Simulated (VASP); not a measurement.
Here is a VASP 6.6.1 calculation.

File INCAR:

```
SYSTEM = Si4Ge
  PREC = Accurate
  ENCUT = 600
  EDIFF = 1E-6
  ISMEAR = 0
  SIGMA = 0.1
  LREAL = .False.
  LASPH = .True.
  NELM = 80
  ALGO = Normal
  ISIF = 3
  LWAVE = .False.
  LCHARG = .False.
  GGA = PE
  IBRION = 2
  NSW = 90
  EDIFFG = -0.04
```

File KPOINTS:

```
Automatic mesh
0
Gamma
  6 6 1
  0 0 0
```

The input POSCAR:

```
Si4Ge
1.0
    2.8600246100      0.0000000000      0.0000000000
   -1.4300123100      2.4768539700      0.0000000000
    0.0000000000      0.0000000000     22.6058841100
Si Ge
8 2
Direct
    0.3333333300      0.6666666700      0.9500000000
    0.3333333300      0.6666666700      0.1500000000
    0.3333333300      0.6666666700      0.3500000000
    0.3333333300      0.6666666700      0.5500000000
    0.6666666700      0.3333333300      0.0500000000
    0.6666666700      0.3333333300      0.4500000000
    0.6666666700      0.3333333300      0.6500000000
    0.6666666700      0.3333333300      0.8500000000
    0.3333333300      0.6666666700      0.7500000000
    0.6666666700      0.3333333300      0.2500000000
```

Potentials or basis: VASP PAW PBE potentials, release 64 (Si, Ge_d).

Run with:

```sh
$ cat potpaw_PBE.64/Si/POTCAR potpaw_PBE.64/Ge_d/POTCAR > POTCAR
$ mpirun -np 1 vasp_std > vasp.out
```

Problem. Estimate the space group after relaxing (to 0.1 Å).

Solution. P6_3/mmc (No. 194).

Problem. Estimate the relaxed cell.

Solution. a = 2.910 Å, b = 2.910 Å, c = 21.737 Å, α = 90.00°, β = 90.00°, γ = 120.00°.

Problem. Predict the relaxed volume.

Solution. 15.94 Å³/atom.

Final structure:
```xyz
10
Lattice="2.9100 0.0000 0.0000 -1.4550 2.5202 0.0000 0.0000 0.0000 21.7371" Properties=species:S:1:pos:R:3 pbc="T T T"
Si    0.0000    1.6801   20.7293
Si    0.0000    1.6801    2.9189
Si    0.0000    1.6801    7.9496
Si    0.0000    1.6801   11.8763
Si    1.4550    0.8401    1.0078
Si    1.4550    0.8401    9.8608
Si    1.4550    0.8401   13.7875
Si    1.4550    0.8401   18.8182
Ge    0.0000    1.6801   16.3028
Ge    1.4550    0.8401    5.4343
```

Caveat: the k points lie up to 0.42 Å⁻¹ apart in the final cell; the highest band isn't always empty, so the run may have too few bands.

Run time: the PBE cell relaxation behind this (10 atoms in its input) took 13 min on one MPI rank of AMD EPYC 7R13 (Zen 3). The host was shared with other jobs.

A closer look at the VASP input:

The output of the VASP run above holds a warning:

```
Your highest band is occupied at some k-points! Unless you are
performing a calculation for an insulator or semiconductor, without
unoccupied bands, you have included TOO FEW BANDS!! Please increase
the parameter NBANDS in file INCAR to ensure that the highest band
is unoccupied at all k-points. It is always recommended to include
a few unoccupied bands to accelerate the convergence of
molecular-dynamics runs (even for insulators or semiconductors),
since the presence of unoccupied bands improves wavefunction
prediction and helps to suppress 'band-crossings'.
```

With 36 bands the highest one wasn't always empty. A run without an empty band can't tell whether further states should be occupied, and if they should, its results are off.

So the calculation was run again with this line in the INCAR, and nothing else changed:

```
NBANDS = 51
```

The warning no longer appears.

|  | first run | second run |
| --- | --- | --- |
| energy per atom, σ → 0 (eV) | -4.7345 | -4.7231 |
| relaxed volume per atom (Å³) | 15.94 | 15.57 |
| relaxed length of the first cell vector (Å) | 2.910 | 2.864 |
| relaxed length of the third cell vector (Å) | 21.737 | 21.921 |

With the change the energy per atom rises by 0.0114 eV and the relaxed volume per atom shrinks by 0.37 Å³ (2.3 %). A relaxation stops anywhere within its force threshold, so in a soft cell part of that change may come from there. The second run ends at a higher free energy than the first, so it may have settled in another state. The second run ends far from its input cell, whose plane waves it kept, so it should be relaxed again from there. The other settings and the input cell are as before, and weren't tested.

Both runs used VASP 6.6.1, the later one in a build with local bug fixes that don't change this comparison. The second took 9.4 min on one core of an Intel Xeon 6975P-C, on a shared host.
